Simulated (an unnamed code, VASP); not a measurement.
**Cross-check of BN between VASP and the unnamed code**

One calculation is typed for both programs; each brings its own data sets. How far apart do they land? The cell is taken from a series of runs on this material, whose earlier steps may have relaxed, scaled, displaced or heated it; both programs get it as it stands.

Program: the unnamed code. Level of theory: plane waves, with VASP 6.6.1 beside it; PBE0 form with 90 % exact exchange. Results are calculated unless marked as measured.

### 1. Set-up

It takes space group P6_3/mmc (No. 194, hexagonal). Conventional cell: a = 2.504 Å, b = 2.504 Å, c = 6.661 Å, α = 90.00°, β = 90.00°, γ = 120.00°. Nearest to B lie 3 N at 1.45 Å. N has 3 B at 1.45 Å nearest. Farther neighbours and most contacts between anions are not listed.

### 2. The unnamed code: G0W0 gap, PBE0 form with 90 % exact exchange

The unnamed code runs on its PAW soft_1 files.

Quasiparticle shifts depend on high empty states and on the cores, so they are the hardest test of two PAW sets.

input.yaml

```yaml
crystal:
  lattice:
    - [2.50399, 0.0, 0.0]
    - [-1.251995, 2.1685189508, 0.0]
    - [0.0, 0.0, 6.6612]
  atoms:
    - { symbol: B, position: [0.3333333333, 0.6666666667, 0.25] }
    - { symbol: B, position: [0.6666666667, 0.3333333333, 0.75] }
    - { symbol: "N", position: [0.3333333333, 0.6666666667, 0.75] }
    - { symbol: "N", position: [0.6666666667, 0.3333333333, 0.25] }
kpoints:
  mp_grid: { grid: [9, 9, 4] }
hamiltonian:
  xc: { exchange: pbe, correlation: pbe, exx: { coeff: 0.9 } }
  pseudopotentials: { kind: paw, paw: { folder: soft_1 } }
scf:
  occupations: { method: fixed }
gw:
  n_empty_bands: 150
  ecut_chi: 150.0
  qp_bands: [v2, c2]
  qp_kpoints: band_edges
  screening: { model: contour_deformation }
```

The run is started by

```sh
$ dft run input.yaml --threads 4 --pin off --max-ram 138240MiB --backend cuda --events-out ev --progress --plain --runs-dir out --devices 1 --max-vram 26GiB
```

Numbers of over 12 decimals in the logs are rounded to 6 here.

The program printed:

```text
GPUs: using 1 of 1 available (devices: 1).
Engine: dft, x86_64-unknown-linux-gnu
Pseudopotentials: kind: paw
Pseudopotential: B, paw, valence charge 3, recommended cutoff 420 eV (normal), soft_1/B.paw
Pseudopotential: N, paw, valence charge 5, recommended cutoff 420 eV (normal), soft_1/N.paw
Functional definition: unnamed
  parameter a_1 = 0.9
  exchange = (1 - a_1)*pbe_x + a_1*exact_x
  correlation = pbe_c
davidson cushion auto → on  (no smearing: the cushion is to keep the highest requested band from converging to the state above it; pin scf.eigensolver.cushion to override)
device memory: the entry about to start is reckoned to put 0.7 GiB on a device that reports 46.4 GiB free (of which the cap on the GPU budget leaves the run 26.0 GiB)
GPU FFT provider: cuFFT
GPU libraries: cuBLAS 13.8.2, cuFFT 12.4.0, cuSOLVER 12.3.4
Crystal: 4 atoms, lattice volume = 36.170 Å³
Basis set: ecut = 420 eV, 713 PW (Γ)
Bands: 12, of which v1, the nominal top of the filled ones, is band 8 counted from 1 (7 counted from 0)
Symmetry: 24 space group operations
Space group: P63/mmc (ITA 194), of the structure as read, at distance tolerance 3.3e-5 Å
k-points: 36 of 324
Non-local potential: B, projectors of the file, l = 0: 2, l = 1: 2, l = 2: 1
Non-local potential: N, projectors of the file, l = 0: 2, l = 1: 2, l = 2: 1
PAW form: soft (Blöchl's): semilocal exchange-correlation on the pseudo side does not see the compensation charge
PAW frozen core: B, regenerated for the run's functional, and the local potential with it (the file was generated under x = pbe(κ = 0.804, μ = 0.219515), c = pbe(β = 0.066725))
PAW frozen core: N, regenerated for the run's functional, and the local potential with it (the file was generated under x = pbe(κ = 0.804, μ = 0.219515), c = pbe(β = 0.066725))
PAW one-centre angular grid: B, 110 points (default); XC on 64 Gauss nodes
PAW one-centre angular grid: N, 110 points (default); XC on 64 Gauss nodes
Initial density: superposition of atomic densities (chi_scale 0.1, normalization cell, long waves kept (reshape's long-wave potential 0.01 eV rms))
Initial wavefunctions: pseudopotential atomic-orbital guess
GPU buffer pool allocated for 14580 grid points (all kernels)
GPU transforms: local potential and band sums: pruned to the plane-wave sphere, on 18×18×45
Functional: x = pbe(κ = 0.804, μ = 0.219515), c = pbe(β = 0.066725), warm-up for x = 0.1 pbe(κ = 0.804, μ = 0.219515) + 0.9 exact, c = pbe(β = 0.066725)
SCF iter   1: F=—  HF=-1087.444121 eV  |F-HF|=—  |Δ(HF+E_count)|=         —  Δρ=1.45e-1  dr2=7.55e0  ethr=1.00e-1  ⟨swp⟩=4.1  Hψ=1659  notcnv=0
preconditioner: auto → none  [insulator: Δε(μ)=5.896 eV  Ē_g=17.043 eV  n_scr=4 (ndim 8)  ℏωp=24.7 eV  f_vac=0.000]
SCF iter   2: F=—  HF=-1085.030501 eV  |F-HF|=—  |Δ(HF+E_count)|=    2.41e0  Δρ=6.79e-2  dr2=8.92e-1  ethr=4.72e-2  ⟨swp⟩=3.2  Hψ=1193  notcnv=0  defer=4
SCF iter   3: F=—  HF=-1084.803629 eV  |F-HF|=—  |Δ(HF+E_count)|=   2.27e-1  Δρ=2.33e-2  dr2=1.07e-1  ethr=5.57e-3  ⟨swp⟩=3.1  Hψ=1063  notcnv=0  defer=5
SCF iter   4: F=—  HF=-1084.795152 eV  |F-HF|=—  |Δ(HF+E_count)|=   8.48e-3  Δρ=7.93e-3  dr2=1.21e-2  ethr=6.71e-4  ⟨swp⟩=2.7  Hψ=1048  notcnv=0  defer=4
iter 5 solved again at ethr=2.13e-6 eV; its pass at ethr=7.57e-5 eV (dr2=3.41e-4 eV) is discarded
SCF iter   5: F=-1084.794976 eV  HF=-1084.795081 eV  |F-HF|=1.06e-4  |Δ(HF+E_count)|=   7.06e-5  Δρ=1.14e-3  dr2=3.31e-4  ethr=2.13e-6  ⟨swp⟩=3.4  Hψ=2246  notcnv=0  defer=3
SCF 1 stopped early in 5 iterations: F = -1084.794976 eV  dr2 = 3.31e-4
  greatest PAW one-centre occupation: 0.800 electrons in one spin orbital (limit 2), on the N atom at site 3 (counted from 0), in its partial waves of l = 0
device memory: the entry about to start is reckoned to put 1.4 GiB on a device that reports 46.2 GiB free (of which the cap on the GPU budget leaves the run 26.0 GiB)
GPU FFT provider: cuFFT
GPU libraries: cuBLAS 13.8.2, cuFFT 12.4.0, cuSOLVER 12.3.4
Initial density: handed on by an earlier stage of this run
Initial wavefunctions: those handed on with the density
GPU buffer pool allocated for 14580 grid points (all kernels)
GPU transforms: local potential and band sums: pruned to the plane-wave sphere, on 18×18×45
Functional: x = 0.1 pbe(κ = 0.804, μ = 0.219515) + 0.9 exact, c = pbe(β = 0.066725)
Exchange kernel: α = 0.9000, full range, Wigner–Seitz truncation, v(0) = 17658.6478 eV·Å³, q-mesh 9×9×4, nearest image of the exchange supercell L = 22.54 Å, pair-density grid 15×15×36, without the augmentation charges, whose exchange is taken in its separable form by FFT convolution over the k-point mesh (sized by the pseudopotential files, 15×15×45 at the most), smooth part of the exact exchange by density-matrix convolution in up to 2.43 GiB of GPU memory as planned if the GPU has room (build and FFT work areas not counted)
Frozen-core exchange: fock
[...]
Exchange-term sweep: 18 of 36 (spin, k) points
Exchange-term sweep: 20 of 36 (spin, k) points
Exchange-term sweep: 22 of 36 (spin, k) points
Exchange-term sweep: 24 of 36 (spin, k) points
Exchange-term sweep: 26 of 36 (spin, k) points
Exchange-term sweep: 27 of 36 (spin, k) points
Exchange-term sweep: 29 of 36 (spin, k) points
Exchange-term sweep: 31 of 36 (spin, k) points
Exchange-term sweep: 33 of 36 (spin, k) points
[...]
NSCF: frozen V_eff on 1 k-points
hybrid SCF converged: 3 outer / 15 inner (+5 warm-up), last move |dexx| = 9.58e-7 eV, tail = 9.09e-8 eV
Stability not checked: this state was not tested for a lower state beside it, because the functional holds exact exchange (a hybrid, or Hartree-Fock), whose exchange loop this test does not read (fock_operator; see scf.lower_state_search)
Free energy (F): -1086.988382 eV
Frozen-core exchange: fock
Harris-Foulkes:  -1086.988382 eV  (|F-HF|=1.90e-8)
Internal energy: -1086.988382 eV  (E = F + TS)
E sigma→0 (E₀):  -1086.988382 eV
Fermi energy:    0.030419 eV
--- Per-component energies (eV) ---
  E_band       = -153.572064
  E_kinetic    = 363.490499
  E_local      = -658.203457  (includes V_loc(G=0)·N_el)
  E_nonlocal   = 81.047001
  E_hartree    = 225.431632
  E_xc         = -34.080653
  E_vxc        = -41.636988  (∫ρ·V_xc dr)
  E_exx        = -164.670852  (= α·E_x^exact, valence–valence)
  E_paw        = -401.881957  (= ΣΔE_a)
  E_vpaw       = -19.789034  (= ΣTr[D̂ρ^β])
  E_aug_tail   = 0.001802  (compensation charges beyond the density's cutoff)
  E_ewald      = -497.875223
  E_core_change = -0.247173  (= ΣΔE_core)
  E_smearing   = -0.000000  (= −TS)
  E_closure    = -0.000000  (closes the sum)
  Σ components = -1086.988382   (vs F -1086.988382, Δ=-2.27e-13)
--- Band table (eV; the first three rows and the last of 36) ---
  k-point 0: bands = ["-24.0360", "-23.6921", "-8.0303", "-5.3053", "-2.0206", "-2.0206", "-1.9703", "-1.9703", "12.4356", "19.2339"]
  k-point 1: bands = ["-23.9880", "-23.7450", "-7.6903", "-5.7820", "-2.0133", "-2.0133", "-1.9777", "-1.9777", "13.3028", "17.8805"]
  k-point 2: bands = ["-23.8690", "-23.8690", "-6.8018", "-6.8018", "-1.9956", "-1.9956", "-1.9956", "-1.9956", "15.4338", "15.4338"]
  k-point 35: bands = ["-19.1911", "-19.1911", "-10.3171", "-10.3171", "-9.7869", "-9.7869", "0.0304", "0.0304", "12.9891", "12.9891"]
  guard bands above this table: 2 of the run's 12 bands. The solve was not asked for them (output.publish_guard_bands: true or output.eigenvalues: true publishes all)
--- G₀W₀: contour deformation, 5 samples at zero and on the imaginary axis and 2 off it, 324 q-points, 150 empty bands' worth ---
  eigenvalues of the whole cell's RPA ε∞ on this k-mesh (on a slab, of 1 + 4πα/V) = 1.8567, 2.4221, 2.4221; static W/v taken at q = 0 is 0.437375
  bands read: the sum over 158 bands ends inside a degenerate multiplet in 1 slot, whose members it reads at an even weight; the widest, k=0: bands 158 to 159 (counted from 1) at 1/2 each
  gw.qp_kpoints: band_edges: 15 of 36 stored k-points solved, in 1 pass; an edge of the gap read off the rows below is read off those points alone
    valence top: of the k-points left out ik 21 came nearest to being solved in a further pass, in band 8 (counted from 1, as in the quasiparticle table): it holds the edge there only if its correction is more favourable than any solved in that band by at least 0.727 eV; those differ by 0.343 eV
    conduction bottom: of the k-points left out ik 14 came nearest to being solved in a further pass, in band 10 (counted from 1, as in the quasiparticle table): it holds the edge there only if its correction is more favourable than any solved in that band by at least 0.452 eV; those differ by 0.277 eV
    ik  band        ε_KS         Σx   Σc(E_QP)       V_xc       Z   E_QP_lin       E_QP  E_QP is
     0     7     -1.9703   -23.7173     2.0208   -24.4323  0.8877     0.7482     0.7655  root
     0     8     -1.9703   -23.7173     2.0208   -24.4323  0.8877     0.7482     0.7655  root
     0     9     12.4356    -4.2026    -2.9967    -5.9643  0.9158    11.2039    11.2007  root
     0    10     19.2339    -6.3433    -3.5920    -8.2502  0.8887    17.5580    17.5489  root
     2     7     -1.9956   -23.7013     2.0227   -24.4158  0.8877     0.7243     0.7416  root
     2     8     -1.9956   -23.7013     2.0227   -24.4158  0.8877     0.7243     0.7416  root
     2     9     15.4338    -5.2205    -3.2302    -7.0388  0.9059    14.0269    14.0219  root
     2    10     15.4338    -5.2205    -3.2302    -7.0388  0.9059    14.0269    14.0219  root
     3     7     -2.5731   -23.5891     2.0673   -24.3036  0.8866     0.1903     0.2087  root
     3     8     -2.5148   -23.6278     2.0634   -24.3434  0.8866     0.2458     0.2641  root
     3     9     12.8969    -4.1477    -3.0129    -5.9109  0.9154    11.6505    11.6471  root
     3    10     19.1345    -6.6322    -3.5969    -8.5402  0.8878    17.4548    17.4456  root
     5     7     -2.5441   -23.6084     2.0653   -24.3234  0.8866     0.2179     0.2363  root
     5     8     -2.5441   -23.6084     2.0653   -24.3234  0.8866     0.2179     0.2363  root
     5     9     15.7726    -5.2471    -3.2370    -7.0657  0.9053    14.3593    14.3542  root
     5    10     15.7726    -5.2471    -3.2370    -7.0657  0.9053    14.3593    14.3542  root
    12     7     -2.1209   -19.5830     1.7361   -20.3863  0.8838     0.4012     0.4184  root
    12     8     -0.7033   -20.7794     1.6922   -21.5949  0.8841     1.7888     1.8044  root
    12     9     12.6079    -5.0391    -3.2820    -6.9314  0.9078    11.2224    11.2181  root
    12    10     14.4267    -6.5546    -3.4529    -8.4691  0.8986    12.8941    12.8883  root
    13     7     -1.9124   -19.7478     1.7278   -20.5532  0.8839     0.6038     0.6207  root
    13     8     -0.9075   -20.6000     1.6973   -21.4138  0.8841     1.5878     1.6036  root
    13     9     12.6839    -5.1181    -3.2677    -7.0034  0.9077    11.3057    11.3015  root
    13    10     13.9302    -6.1179    -3.3700    -8.0155  0.9018    12.4629    12.4577  root
[...]
34     7     -0.0030   -20.7888     1.6276   -21.5998  0.8860     2.4217     2.4357  root
    34     8     -0.0030   -20.7888     1.6276   -21.5998  0.8860     2.4217     2.4357  root
    34     9     13.1426    -5.4330    -3.4869    -7.3521  0.9022    11.5806    11.5748  root
    34    10     13.1426    -5.4330    -3.4869    -7.3521  0.9022    11.5806    11.5748  root
    35     7      0.0304   -20.8539     1.6305   -21.6640  0.8859     2.4570     2.4710  root
    35     8      0.0304   -20.8539     1.6305   -21.6640  0.8859     2.4570     2.4710  root
    35     9     12.9891    -5.2832    -3.4633    -7.1953  0.9032    11.4437    11.4380  root
    35    10     12.9891    -5.2832    -3.4633    -7.1953  0.9032    11.4437    11.4380  root
```

Run time: 43 s. Hardware: 1 × NVIDIA H100 80GB HBM3 (shared by up to 3 runs) with 4 threads of AMD EPYC 7R13 (Zen 3), shared host; peak memory 1.6 GiB.

In the SCF lines HF is the Harris–Foulkes energy and dr2 the Hartree energy of the density residual, in eV; the loop may stop once dr2 is under the threshold and the program's other checks hold. Hψ counts applications of the Hamiltonian.

### Correction: the share of exact exchange, and the frequency grid

This part doesn't show the input or log of the run discussed here.

The two programs did not start from the same functional. The comparison was meant to have 90 % exact exchange, as the headings say and as the unnamed code was given, but the INCAR of VASP's G0W0 run has AEXX = 0.25. That is a valid input, so VASP had no reason to object, and the first comparison says nothing about the programs. The ground state, the empty bands and the GW step all have to be run again with the right share.

The frequency grid is coarse too. The input set NOMEGA = 64 and nothing else about the grid, which reaches 304 eV with a spacing of 0.69 eV near 10 eV. Unless CSHIFT is set, fewer frequencies also mean a wider broadening of the response, and a wide broadening shifts the quasiparticle levels.

The rerun takes more frequencies, sets the end of the grid's dense part (OMEGAMAX), and fixes CSHIFT so that grid and broadening can be tested one at a time. After a fresh ground state and empty bands, the GW step runs with these changes:

```diff
-AEXX = 0.25
+AEXX = 0.9
-NOMEGA = 64
+NOMEGA = 384
+MAXMEM = 1400
+OMEGAMAX = 30
+CSHIFT = 0.2
```

MAXMEM only caps each rank's memory. The series that tests it:

| run | NOMEGA | OMEGAMAX (eV) | CSHIFT (eV) | spacing near 10 eV (eV) | gap (eV) |
| --- | --- | --- | --- | --- | --- |
| first run | 64 | default | default | 0.69 | 6.821 |
| with AEXX mended | 64 | default | default | 0.83 | 8.553 |
| test | 192 | 30 | 0.4 | 0.31 | 8.551 |
| test | 192 | 30 | 0.2 | 0.31 | 8.541 |
| rerun | 384 | 30 | 0.2 | 0.15 | 8.543 |

Doubling the grid from 192 to 384 points moves the gap by 1 meV. Halving the broadening from 0.4 to 0.2 eV moves it by 9 meV. That leaves about 0.02 eV of doubt from the frequency integration. Differences are taken before rounding. The first run was on 8 MPI ranks of Intel Xeon 6975P-C (Granite Rapids), shared host. The new runs used another build of VASP 6.6.1, on 16 MPI ranks of AMD EPYC (Zen 3) in a virtual machine, shared host.

The quasiparticle gap on this mesh is 8.54 eV, not 6.82 eV: the first set-up put it 1.72 eV (20 %) too low. The reruns keep the bands, response cutoff and k mesh of the first, so they say nothing about convergence in those.

[end of part 1 of 2]

[Lines on the potential files, build, host, timing and source positions are cut from VASP's logs without a mark.]

[Logs are printed without paths, hosts, clocks, repeated set-up lines and the standing remarks that a program may print on its own settings, such as how far it seeks lower states.]

[Hosts, paths, dates, database ids (printed as entryN), source tags and the programs' standing remarks are cut or masked in the printed files.]

[VASP runs that did not converge can be left out without a line of their own.]
